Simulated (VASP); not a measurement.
# BiClO: GW quasiparticle gap, part 3 of 4

Aim: the quasiparticle gap of BiClO, and what it costs to get it. The cell has space group P4/nmm. The start is a cell from a database of measured crystal structures.

VASP 6.6.1, plane waves and PAW; the level of theory is named at each step.

So far, gap on the k-mesh (eV): step 2 (ground state) 2.68.

### Step 4. evGW0 (continued)

Level of this step: evGW0 on LDA; plane waves and PAW (Bi_d_GW, Cl_GW, O_GW) (VASP).

From OUTCAR (step 4):

```text
 Found     12 irreducible k-points:

   k-points           NKPTS =     12   k-points in BZ     NKDIM =     48   number of bands    NBANDS=    560

   NELECT =      60.0000    total number of electrons

 E-fermi :   3.5694

 QP shifts <psi_nk| G(iteration)W_0 |psi_nk>: iteration 1
 for sc-GW calculations column KS-energies equals QP-energies in previous step
 and V_xc(KS)=  KS-energies - (<T + V_ion + V_H > + <T+V_H+V_ion>^1  + <V_x>^1)
 k-point   1 :       0.0000    0.0000    0.0000
  band No.  KS-energies  QP-energies   sigma(KS)   V_xc(KS)     V^pw_x(r,r')   Z            occupation Imag(sigma)
    ...
     27       1.2504       0.0783     -17.3572     -15.8886     -20.0622       0.7981       2.0000       0.7837
     28       1.2504       0.0783     -17.3572     -15.8886     -20.0622       0.7981       2.0000       0.7837
     29       1.3128       0.1926     -16.7288     -15.3352     -19.2774       0.8039       2.0000       0.7568
     30       1.5156       0.6022     -17.2278     -16.0945     -19.4157       0.8059       2.0000       0.6780
     31       5.3023       6.2635     -11.6332     -12.7733      -8.3478       0.8431       0.0000      -0.4780
     32       5.9766       6.9535     -11.6481     -12.8116      -8.3899       0.8395       0.0000      -0.4847
     33       7.5273       8.7114     -11.8078     -13.2180      -8.2162       0.8397       0.0000      -0.5743
     34       7.5273       8.7114     -11.8078     -13.2180      -8.2162       0.8397       0.0000      -0.5743
    ...

 k-point   2 :       0.2500    0.0000    0.0000
  band No.  KS-energies  QP-energies   sigma(KS)   V_xc(KS)     V^pw_x(r,r')   Z            occupation Imag(sigma)
    ...
     27       1.2797      -0.0828     -16.1439     -14.4555     -18.4051       0.8070       2.0000       0.7461
     28       1.7867       0.5081     -16.9932     -15.3977     -19.4177       0.8014       2.0000       0.7359
     29       1.9117       1.1153     -18.0355     -17.0413     -20.2798       0.8011       2.0000       0.6535
     30       2.0265       0.9220     -17.1955     -15.8202     -19.3302       0.8031       2.0000       0.6693
     31       6.5180       7.6485     -12.3618     -13.7176      -9.1384       0.8338       0.0000      -0.5103
     32       6.8764       8.0207     -11.8381     -13.2026      -8.3596       0.8386       0.0000      -0.5532
     33       7.0505       8.1662     -12.5111     -13.8457      -9.0760       0.8360       0.0000      -0.5544
     34       7.2233       8.3967     -11.5791     -12.9754      -8.0900       0.8404       0.0000      -0.5528
    ...

 k-point   3 :       0.5000    0.0000    0.0000
  band No.  KS-energies  QP-energies   sigma(KS)   V_xc(KS)     V^pw_x(r,r')   Z            occupation Imag(sigma)
    ...
     27       1.3953       0.1397     -17.1727     -15.6036     -19.8452       0.8003       2.0000       0.7865
     28       1.3953       0.1397     -17.1727     -15.6036     -19.8452       0.8003       2.0000       0.7865
     29       2.2239       1.3210     -17.5685     -16.4469     -19.5146       0.8051       2.0000       0.6148
     30       2.2239       1.3210     -17.5685     -16.4469     -19.5146       0.8051       2.0000       0.6148
     31       6.7981       7.8791     -12.2035     -13.5011      -8.9751       0.8331       0.0000      -0.5202
     32       6.7981       7.8791     -12.2035     -13.5011      -8.9751       0.8331       0.0000      -0.5202
     33       7.4155       8.6291     -11.6311     -13.0762      -8.1514       0.8398       0.0000      -0.5665
     34       7.4155       8.6291     -11.6311     -13.0762      -8.1514       0.8398       0.0000      -0.5665
    ...

 QP shifts <psi_nk| G(iteration)W_0 |psi_nk>: iteration 2
 k-point   1 :       0.0000    0.0000    0.0000
  band No. old QP-enery  QP-energies   sigma(KS)   T+V_ion+V_H  V^pw_x(r,r')   Z            occupation Imag(sigma)
    ...
     27       0.0783      -0.0973     -17.2797      17.1389     -20.0622       0.8018       2.0000       0.8007
     28       0.0783      -0.0973     -17.2797      17.1389     -20.0622       0.8018       2.0000       0.8007
     29       0.1926       0.0254     -16.6623      16.6481     -19.2774       0.8083       2.0000       0.7685
     30       0.6022       0.4558     -17.1885      17.6101     -19.4157       0.8108       2.0000       0.6746
     31       6.2635       6.3379     -11.7243      18.0756      -8.3478       0.8474       0.0000      -0.4943
     32       6.9535       7.0277     -11.7469      18.7883      -8.3899       0.8448       0.0000      -0.5033
     33       8.7114       8.8058     -11.9219      20.7453      -8.2162       0.8428       0.0000      -0.5967
     34       8.7114       8.8058     -11.9219      20.7453      -8.2162       0.8428       0.0000      -0.5967
    ...

 QP shifts <psi_nk| G(iteration)W_0 |psi_nk>: iteration 3
 k-point   1 :       0.0000    0.0000    0.0000
  band No. old QP-enery  QP-energies   sigma(KS)   T+V_ion+V_H  V^pw_x(r,r')   Z            occupation Imag(sigma)
    ...
     27      -0.0973      -0.1263     -17.2723      17.1389     -20.0622       0.8026       2.0000       0.8022
     28      -0.0973      -0.1263     -17.2723      17.1389     -20.0622       0.8026       2.0000       0.8022
     29       0.0254      -0.0015     -16.6559      16.6481     -19.2774       0.8087       2.0000       0.7694
     30       0.4558       0.4310     -17.1848      17.6101     -19.4157       0.8112       2.0000       0.6741
     31       6.3379       6.3403     -11.7348      18.0756      -8.3478       0.8480       0.0000      -0.4962
     32       7.0277       7.0304     -11.7574      18.7883      -8.3899       0.8456       0.0000      -0.5052
     33       8.8058       8.8107     -11.9337      20.7453      -8.2162       0.8433       0.0000      -0.5990
     34       8.8058       8.8107     -11.9337      20.7453      -8.2162       0.8433       0.0000      -0.5990
    ...

 QP shifts <psi_nk| G(iteration)W_0 |psi_nk>: iteration 4
 k-point   1 :       0.0000    0.0000    0.0000
  band No. old QP-enery  QP-energies   sigma(KS)   T+V_ion+V_H  V^pw_x(r,r')   Z            occupation Imag(sigma)
    ...
     27      -0.1263      -0.1313     -17.2714      17.1389     -20.0622       0.8027       2.0000       0.8024
     28      -0.1263      -0.1313     -17.2714      17.1389     -20.0622       0.8027       2.0000       0.8024
     29      -0.0015      -0.0061     -16.6553      16.6481     -19.2774       0.8087       2.0000       0.7694
     30       0.4310       0.4267     -17.1844      17.6101     -19.4157       0.8113       2.0000       0.6740
     31       6.3403       6.3396     -11.7361      18.0756      -8.3478       0.8480       0.0000      -0.4964
     32       7.0304       7.0298     -11.7586      18.7883      -8.3899       0.8457       0.0000      -0.5054
     33       8.8107       8.8103     -11.9351      20.7453      -8.2162       0.8433       0.0000      -0.5992
     34       8.8107       8.8103     -11.9351      20.7453      -8.2162       0.8433       0.0000      -0.5992
    ...

[... 8 parts as in an earlier step ...]

[... 26 further parts left out ...]
```

This step gave:

* quasiparticle gap on the mesh: 4.756 eV
* smallest direct quasiparticle gap on the mesh: 5.260 eV
* gap of the starting orbitals on the mesh: 2.682 eV

QP gap by iteration, by row:

| iteration | gap (eV) | direct gap (eV) |
| --- | --- | --- |
| 1 | 4.513 | 4.997 |
| 2 | 4.726 | 5.228 |
| 3 | 4.753 | 5.256 |
| 4 | 4.756 | 5.26 |

GW takes the gap from 2.682 to 4.756 eV. The last pass still moved it by +4 meV. Spin-orbit coupling is left out. The value holds for 560 bands, ENCUTGW = 170 eV and this mesh, and isn't shown to be converged in them. VASP warns that the automatic setting of its frequency mesh failed and advises more k points, so the value is in doubt.

### Step 5. Orbitals for another starting point

This step: LDA; plane waves and PAW (Bi_d_GW, Cl_GW, O_GW) (VASP 6.6.1).

A hybrid converges faster from good orbitals, so a cheap LDA run writes WAVECAR first.

Contents of INCAR:

```
SYSTEM = BiClO
PREC = Accurate
ENCUT = 440
EDIFF = 1E-05
NELM = 100
ISMEAR = 0
SIGMA = 0.01
LREAL = .FALSE.
ALGO = Normal
GGA = CA
NBANDS = 37
LORBIT = 11
LWAVE = .TRUE.
LCHARG = .FALSE.
KPAR = 4
NCORE = 4
```

Contents of POSCAR:

```
BiClO
1.0
    3.8855100000      0.0000000000      0.0000000000
    0.0000000000      3.8855100000      0.0000000000
    0.0000000000      0.0000000000      7.3489000000
Bi Cl O
2 2 2
Direct
    0.5000000000      0.0000000000      0.3290400000
    0.0000000000      0.5000000000      0.6709600000
    0.0000000000      0.5000000000      0.1472000000
    0.5000000000      0.0000000000      0.8528000000
    0.0000000000      0.0000000000      0.5000000000
    0.5000000000      0.5000000000      0.5000000000
```

Contents of KPOINTS:

```
Automatic mesh
0
Gamma
4 4 3
0 0 0
```

Potentials, in the order of the species: Bi_d_GW, Cl_GW and O_GW (LDA family, release 64).

Run with:

```sh
$ mpirun -np 16 vasp_std
```

The program printed:

```text
[banner, memory and clock lines left out]
running   16 mpi-ranks, on    1 nodes
 distrk:  each k-point on    4 cores,    4 groups
 distr:  one band on    4 cores,    1 groups

 POSCAR found type information on POSCAR BiClO
 POSCAR found :  3 types and       6 ions
 LDA part: xc-table for (Slater(with rela. corr.)+CA(PZ))
 , standard interpolation
 POSCAR, INCAR and KPOINTS ok, starting setup
 FFT: planning ... GRIDC
 FFT: planning ... GRID_SOFT
 FFT: planning ... GRID
 WAVECAR not read
 entering main loop
       N       E                     dE             d eps       ncg     rms          rms(c)
DAV:   1     0.777007069493E+03    0.77701E+03   -0.32196E+04  1326   0.234E+03
DAV:   2     0.832428377771E+02   -0.69376E+03   -0.66524E+03  1208   0.729E+02
DAV:   3    -0.302880311429E+02   -0.11353E+03   -0.10831E+03  1424   0.316E+02
DAV:   4    -0.372148712087E+02   -0.69268E+01   -0.68763E+01  1480   0.764E+01
DAV:   5    -0.373777843644E+02   -0.16291E+00   -0.16273E+00  1376   0.118E+01    0.165E+01
DAV:   6    -0.333315700235E+02    0.40462E+01   -0.16917E+01  1728   0.693E+01    0.997E+00
DAV:   7    -0.330603136584E+02    0.27126E+00   -0.24729E+00  1222   0.150E+01    0.733E+00
DAV:   8    -0.330517267956E+02    0.85869E-02   -0.77956E-01  1448   0.701E+00    0.126E+00
DAV:   9    -0.330198892614E+02    0.31838E-01   -0.17704E-01  1568   0.430E+00    0.579E-01
DAV:  10    -0.330195844772E+02    0.30478E-03   -0.27650E-02  1344   0.187E+00    0.993E-02
DAV:  11    -0.330196352676E+02   -0.50790E-04   -0.19552E-03  1550   0.411E-01    0.458E-02
DAV:  12    -0.330196437668E+02   -0.84992E-05   -0.10700E-04   992   0.682E-02    0.689E-03
DAV:  13    -0.330196439851E+02   -0.21837E-06   -0.64819E-06   614   0.319E-02
   1 F= -.33019644E+02 E0= -.33019644E+02  d E =0.000000E+00
 writing wavefunctions
```

Elapsed: 9 s, on 16 MPI ranks of AMD EPYC 7R43, shared host; peak memory 2 GiB; 2.2 min of CPU time.

Parts of OUTCAR (step 5):

```text
   k-points           NKPTS =     12   k-points in BZ     NKDIM =     12   number of bands    NBANDS=     37

   NELECT =      60.0000    total number of electrons

 E-fermi :   2.6543

 k-point     1 :       0.0000    0.0000    0.0000
  band No.  band energies     occupation
    ...
     26       0.8628      2.00000
     27       1.2501      2.00000
     28       1.2501      2.00000
     29       1.3126      2.00000
     30       1.5153      2.00000
     31       5.3022      0.00000
     32       5.9766      0.00000
     33       7.5272      0.00000
     34       7.5272      0.00000
     35       9.3703      0.00000
    ...

  Total       -3.0079532     -3.0079532     -2.7283619      0.0000000     -0.0000000      0.0000000
  in kB      -43.4373438    -43.4373438    -39.3998123      0.0000000     -0.0000000      0.0000000
  external PRESSURE =     -42.0914999 kB  Pullay stress =       0.0000000 kB

 POSITION                                       TOTAL-FORCE (eV/Angst)
 -----------------------------------------------------------------------------------
      1.94276      0.00000      2.41808        -0.000000     -0.000000      0.045432
      0.00000      1.94276      4.93082         0.000000      0.000000     -0.045432
      0.00000      1.94276      1.08176         0.000000      0.000000      0.111369
      1.94276      0.00000      6.26714         0.000000     -0.000000     -0.111369
      0.00000      0.00000      3.67445         0.000000      0.000000      0.000000
      1.94276      1.94276      3.67445        -0.000000     -0.000000      0.000000
 -----------------------------------------------------------------------------------
    total drift:                                0.000000     -0.000000      0.000000

  FREE ENERGIE OF THE ION-ELECTRON SYSTEM (eV)
  ---------------------------------------------------
  free  energy   TOTEN  =       -33.0196439851 eV

  energy  without entropy=      -33.0196439851  energy(sigma->0) =      -33.01964399

[... 9 parts as in an earlier step ...]

[... 7 further parts left out ...]
```

Numbers from this step:

```yaml
fermi_energy: 2.654 eV
pressure: -4.209 GPa
```

The run ends at a pressure of -4.21 GPa, with forces up to 0.11 eV/Å.

### Correction: the frequency grid was too coarse

One thing was left open. The log of the evGW0 run says:

```text
 -----------------------------------------------------------------------------
|                                                                             |
|           W    W    AA    RRRRR   N    N  II  N    N   GGGG   !!!           |
|           W    W   A  A   R    R  NN   N  II  NN   N  G    G  !!!           |
|           W    W  A    A  R    R  N N  N  II  N N  N  G       !!!           |
|           W WW W  AAAAAA  RRRRR   N  N N  II  N  N N  G  GGG   !            |
|           WW  WW  A    A  R   R   N   NN  II  N   NN  G    G                |
|           W    W  A    A  R    R  N    N  II  N    N   GGGG   !!!           |
|                                                                             |
|     Automatic setting of frequency mesh for GW failed. Frequency mesh       |
|     properly not suitable for determining QP energies. Consider             |
|     increasing number of kpoints.                                           |
|                                                                             |
 -----------------------------------------------------------------------------
```

The input set NOMEGA = 48 and nothing else about the grid, which reaches 341 eV with a spacing of 2.10 eV near 10 eV. Its first step, 2.18 eV, is too large beside a starting gap of 2.68 eV. The warning suggests more k points, but the grid itself can be refined on the same mesh. Unless CSHIFT is set, fewer frequencies also mean a wider broadening of the response, and a wide broadening shifts the quasiparticle levels.

The cure is more frequencies, with the end of the grid's dense part (OMEGAMAX) set by hand. CSHIFT is fixed as well, or the broadening would change with every grid. After a fresh ground state and empty bands, the GW step runs with these changes:

```diff
-NOMEGA = 48
+NOMEGA = 384
+MAXMEM = 1400
+OMEGAMAX = 30
+CSHIFT = 0.2
```

MAXMEM only caps each rank's memory. Started by `mpirun -np 28 vasp_std`, it gives these band edges in OUTCAR:

```text
 k-point   3 :       0.5000    0.0000    0.0000
  band No. old QP-enery  QP-energies   sigma(KS)   T+V_ion+V_H  V^pw_x(r,r')   Z            occupation Imag(sigma)
    ...
     30       1.5726       1.5674     -17.1050      18.6708     -19.5146       0.7594       2.0000       0.0361
    ...
 k-point   7 :       0.0000    0.0000    0.3333
  band No. old QP-enery  QP-energies   sigma(KS)   T+V_ion+V_H  V^pw_x(r,r')   Z            occupation Imag(sigma)
    ...
     31       5.5796       5.5799     -11.5615      17.1414      -7.9603       0.8133       0.0000      -0.0333
```

All runs of the test:

| run | NOMEGA | OMEGAMAX (eV) | CSHIFT (eV) | spacing near 10 eV (eV) | grid warning | gap (eV) | wall time |
| --- | --- | --- | --- | --- | --- | --- | --- |
| first run | 48 | default | default | 2.10 | yes | 4.756 | 55 min |
| the same again | 48 | default | default | 2.10 | yes | 4.758 | 37 min |
| test | 192 | 30 | 0.4 | 0.31 | no | 4.029 | 49 min |
| test | 192 | 30 | 0.2 | 0.31 | no | 4.011 | 47 min |
| rerun | 384 | 30 | 0.2 | 0.15 | no | 4.013 | 65 min |

Doubling the grid from 192 to 384 points moves the gap by 1 meV, and the warning is gone. Halving the broadening from 0.4 to 0.2 eV moves it by 18 meV. That leaves about 0.02 eV of doubt from the frequency integration. Differences are taken before rounding. The first run was on 16 MPI ranks of AMD EPYC 7R43 (Zen 3), shared host. The new runs used another build of VASP 6.6.1, on 28 MPI ranks of AMD EPYC (Zen 3) in a virtual machine, shared host.

The quasiparticle gap on this mesh is 4.01 eV, not 4.76 eV: the first grid put it 0.74 eV (19 %) too high. The GW correction to the starting gap is +1.33 eV in place of +2.07 eV. The smallest direct gap goes from 5.26 to 4.47 eV. Any other number above that rests on the quasiparticle levels is still that of the coarse grid. Convergence in the bands, the response cutoff and the k mesh is a separate matter, which this test doesn't settle.

[end of part 3 of 4]

[Lines on the potential files, build, host, timing and source positions are cut from VASP's logs without a mark.]

[Logs are printed without paths, hosts, clocks, repeated set-up lines and the standing remarks that a program may print on its own settings, such as how far it seeks lower states.]

[Hosts, paths, dates, database ids (printed as entryN), source tags and the programs' standing remarks are cut or masked in the printed files.]

[Pressures printed for these runs are not shown converged in the cutoff: they can be off by several GPa and have the wrong sign.]

[In band tables of VASP the shares of atoms and orbitals are scaled to a sum of 1 inside the atoms' spheres.]
